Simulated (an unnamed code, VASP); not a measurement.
## SnS2 in two plane-wave programs

Aim: how closely do two programs agree when they are given the same cell, functional and k mesh? The cell is taken from a series of runs on this material, whose earlier steps may have relaxed, scaled, displaced or heated it; both programs get it as it stands.

Method: plane waves, with VASP 6.6.1 beside it; PBE with D3(BJ), in the unnamed code.

**1. The starting structure**

The cell holds 6 atoms: 2 Sn and 4 S. Its edges and angles: a = 3.667 Å, b = 3.667 Å, c = 41.480 Å, α = 90.0°, β = 90.0°, γ = 120.0°. Vacuum lies along c.

Structure file:

```cif
data_structure
_symmetry_space_group_name_H-M 'P 1'
_symmetry_Int_Tables_number 1
_cell_length_a 3.6670
_cell_length_b 3.6670
_cell_length_c 41.4800
_cell_angle_alpha 90.000
_cell_angle_beta 90.000
_cell_angle_gamma 120.000
_cell_volume 483.05
loop_
_atom_site_label
_atom_site_type_symbol
_atom_site_fract_x
_atom_site_fract_y
_atom_site_fract_z
_atom_site_occupancy
Sn1 Sn 0.00000 0.00000 0.22931 1
Sn2 Sn 0.00000 0.00000 0.36953 1
S3 S 0.33333 0.66667 0.26500 1
S4 S 0.66667 0.33333 0.19356 1
S5 S 0.33333 0.66667 0.40528 1
S6 S 0.66667 0.33333 0.33384 1
```

**2. VASP: zone-centre phonons, PBE with D3(BJ)**

Second derivatives magnify differences that forces hide, and they need a tight electronic threshold.

Lines of VASP's logs that name or quote its potential files are left out.

File INCAR:

```
SYSTEM = SnS2
PREC = Accurate
ENCUT = 500
EDIFF = 1E-08
NELM = 120
ISMEAR = 0
SIGMA = 0.01
LREAL = .FALSE.
ALGO = Normal
GGA = PE
IVDW = 12
NBANDS = 32
LORBIT = 11
LWAVE = .FALSE.
LCHARG = .FALSE.
ISIF = 2
LDIPOL = .TRUE.
IDIPOL = 3
DIPOL = 0.5 0.5 0.299
LVHAR = .TRUE.
IBRION = 6
NFREE = 2
POTIM = 0.015
NSW = 1
LASPH = .TRUE.
GGA_COMPAT = .FALSE.
EFERMI = MIDGAP
NELMDL = -8
KPAR = 2
```

File POSCAR:

```
SnS2
1.0
    3.6669950406      0.0000000000      0.0000000000
   -1.8334975203      3.1757108607      0.0000000000
    0.0000000000      0.0000000000     41.4800190400
Sn S
2 4
Direct
    0.0000000000      0.0000000000      0.2293098989
    0.0000000000      0.0000000000      0.3695326421
    0.3333333333      0.6666666667      0.2649989266
    0.6666666667      0.3333333333      0.1935635210
    0.3333333333      0.6666666667      0.4052790200
    0.6666666667      0.3333333333      0.3338436143
```

File KPOINTS:

```
Automatic mesh
0
Gamma
9 9 1
0 0 0
```

Potentials, in the order of the species: Sn_d and S (PBE family, release 64).

Started as:

```
mpirun -np 2 vasp_std
```

Numbers of over 12 decimals in the logs are rounded to 6 here.

What it wrote:

```text
[banner, memory and clock lines left out]
running    2 mpi-ranks, on    1 nodes
 distrk:  each k-point on    1 cores,    2 groups
 distr:  one band on    1 cores,    1 groups

 POSCAR found type information on POSCAR SnS
 POSCAR found :  2 types and       6 ions
 LDA part: xc-table for (Slater+PW92), standard interpolation
 POSCAR, INCAR and KPOINTS ok, starting setup
 FFT: planning ... GRIDC
 FFT: planning ... GRID_SOFT
 FFT: planning ... GRID
 WAVECAR not read
 entering main loop
       N       E                     dE             d eps       ncg     rms          rms(c)
DAV:   1     0.435839574556E+03    0.43584E+03   -0.21828E+04   904   0.131E+03
DAV:   2     0.311873757079E+02   -0.40465E+03   -0.39848E+03  1032   0.294E+02
DAV:   3    -0.248386580013E+02   -0.56026E+02   -0.55749E+02   880   0.130E+02
DAV:   4    -0.273017064162E+02   -0.24630E+01   -0.24532E+01  1048   0.317E+01
DAV:   5    -0.273772521252E+02   -0.75546E-01   -0.75499E-01  1120   0.529E+00
DAV:   6    -0.273795006159E+02   -0.22485E-02   -0.22483E-02  1192   0.799E-01
DAV:   7    -0.273795278122E+02   -0.27196E-04   -0.27195E-04  1144   0.941E-02
DAV:   8    -0.273795286461E+02   -0.83399E-06   -0.83388E-06  1192   0.152E-02    0.120E+01
DAV:   9    -0.264067920560E+02    0.97274E+00   -0.20590E+00  1040   0.132E+01    0.862E+00
DAV:  10    -0.263954821562E+02    0.11310E-01   -0.10334E+00  1048   0.560E+00    0.127E+00
DAV:  11    -0.263585731619E+02    0.36909E-01   -0.19104E-01  1072   0.362E+00    0.108E+00
DAV:  12    -0.263599870581E+02   -0.14139E-02   -0.12274E-02  1016   0.569E-01    0.288E-01
DAV:  13    -0.263599652745E+02    0.21784E-04   -0.15581E-03  1120   0.388E-01    0.202E-01
DAV:  14    -0.263600784848E+02   -0.11321E-03   -0.39282E-04   952   0.108E-01    0.475E-02
[...]
DAV:  25    -0.263602526855E+02   -0.13058E-05   -0.94230E-09   712   0.419E-04    0.642E-04
DAV:  26    -0.263602535917E+02   -0.90616E-06   -0.98978E-09   680   0.302E-04    0.293E-04
DAV:  27    -0.263602538477E+02   -0.25606E-06   -0.27975E-10   656   0.145E-04    0.109E-04
DAV:  28    -0.263602540188E+02   -0.17108E-06   -0.61898E-10   640   0.116E-04    0.687E-05
DAV:  29    -0.263602540691E+02   -0.50252E-07    0.52336E-10   656   0.831E-05    0.604E-05
DAV:  30    -0.263602540820E+02   -0.12922E-07    0.90877E-10   632   0.598E-05    0.242E-05
DAV:  31    -0.263602541037E+02   -0.21707E-07    0.79862E-10   616   0.446E-05    0.217E-05
DAV:  32    -0.263602541114E+02   -0.77534E-08    0.10201E-09   600   0.310E-05
   1 F= -.28027123E+02 E0= -.28027123E+02  d E =0.000000E+00
[... from here on, the cycles between the ionic steps are left out ...]
   2 F= -.28026426E+02 E0= -.28026426E+02  d E =0.000000E+00
   8 F= -.28025843E+02 E0= -.28025843E+02  d E =0.000000E+00
   9 F= -.28026094E+02 E0= -.28026094E+02  d E =0.000000E+00
  10 F= -.28026713E+02 E0= -.28026713E+02  d E =0.000000E+00
  11 F= -.28026713E+02 E0= -.28026713E+02  d E =0.000000E+00
  12 F= -.28026103E+02 E0= -.28026103E+02  d E =0.000000E+00
 Finite differences progress:
  Degree of freedom:   6/  6
  Displacement:        1/  2
  Total:              11/ 12
 bond charge predicted
       N       E                     dE             d eps       ncg     rms          rms(c)
DAV:   1    -0.263569300137E+02    0.10016E-02   -0.97673E-01   768   0.330E+00    0.453E-01
DAV:   2    -0.263603472844E+02   -0.34173E-02   -0.43525E-02   944   0.976E-01    0.176E-01
DAV:   3    -0.263603558259E+02   -0.85415E-05   -0.22940E-03  1048   0.255E-01    0.111E-01
DAV:   4    -0.263603055291E+02    0.50297E-04   -0.19562E-04  1008   0.751E-02    0.495E-02
DAV:   5    -0.263602903437E+02    0.15185E-04   -0.93742E-05   952   0.521E-02    0.337E-02
DAV:   6    -0.263602963094E+02   -0.59657E-05   -0.43720E-05  1016   0.272E-02    0.230E-02
DAV:   7    -0.263602963769E+02   -0.67506E-07   -0.12199E-05   960   0.163E-02    0.158E-02
DAV:   8    -0.263602983303E+02   -0.19534E-05   -0.36734E-06  1024   0.683E-03    0.643E-03
DAV:   9    -0.263602997134E+02   -0.13830E-05   -0.54475E-07   960   0.419E-03    0.403E-03
DAV:  10    -0.263603010347E+02   -0.13214E-05   -0.14561E-07   864   0.178E-03    0.324E-03
DAV:  11    -0.263603016753E+02   -0.64057E-06   -0.37542E-07   856   0.244E-03    0.130E-03
DAV:  12    -0.263603024071E+02   -0.73184E-06   -0.60050E-08   856   0.114E-03    0.132E-03
DAV:  13    -0.263603028095E+02   -0.40239E-06   -0.37964E-09   664   0.353E-04    0.841E-04
DAV:  14    -0.263603038794E+02   -0.10699E-05   -0.11991E-08   640   0.492E-04    0.401E-04
DAV:  15    -0.263603043704E+02   -0.49100E-06   -0.28093E-09   656   0.303E-04    0.331E-04
DAV:  16    -0.263603049362E+02   -0.56580E-06   -0.28198E-09   608   0.198E-04    0.283E-04
DAV:  17    -0.263603051525E+02   -0.21622E-06   -0.45134E-10   640   0.143E-04    0.122E-04
DAV:  18    -0.263603053807E+02   -0.22820E-06   -0.21153E-09   576   0.136E-04    0.944E-05
DAV:  19    -0.263603054022E+02   -0.21522E-07    0.80185E-10   656   0.884E-05    0.653E-05
DAV:  20    -0.263603054138E+02   -0.11605E-07    0.95330E-10   576   0.521E-05    0.176E-05
DAV:  21    -0.263603054192E+02   -0.53742E-08    0.10623E-09   568   0.364E-05
  13 F= -.28025870E+02 E0= -.28025870E+02  d E =0.000000E+00
 Finite differences progress:
  Degree of freedom:   6/  6
  Displacement:        2/  2
  Total:              12/ 12
```

(Continued in part 2 of 3.)

[Lines on the potential files, build, host, timing and source positions are cut from VASP's logs without a mark.]

[Logs are printed without paths, hosts, clocks, repeated set-up lines and the standing remarks that a program may print on its own settings, such as how far it seeks lower states.]

[Hosts, paths, dates, database ids (printed as entryN), source tags and the programs' standing remarks are cut or masked in the printed files.]

[VASP runs that did not converge can be left out without a line of their own.]
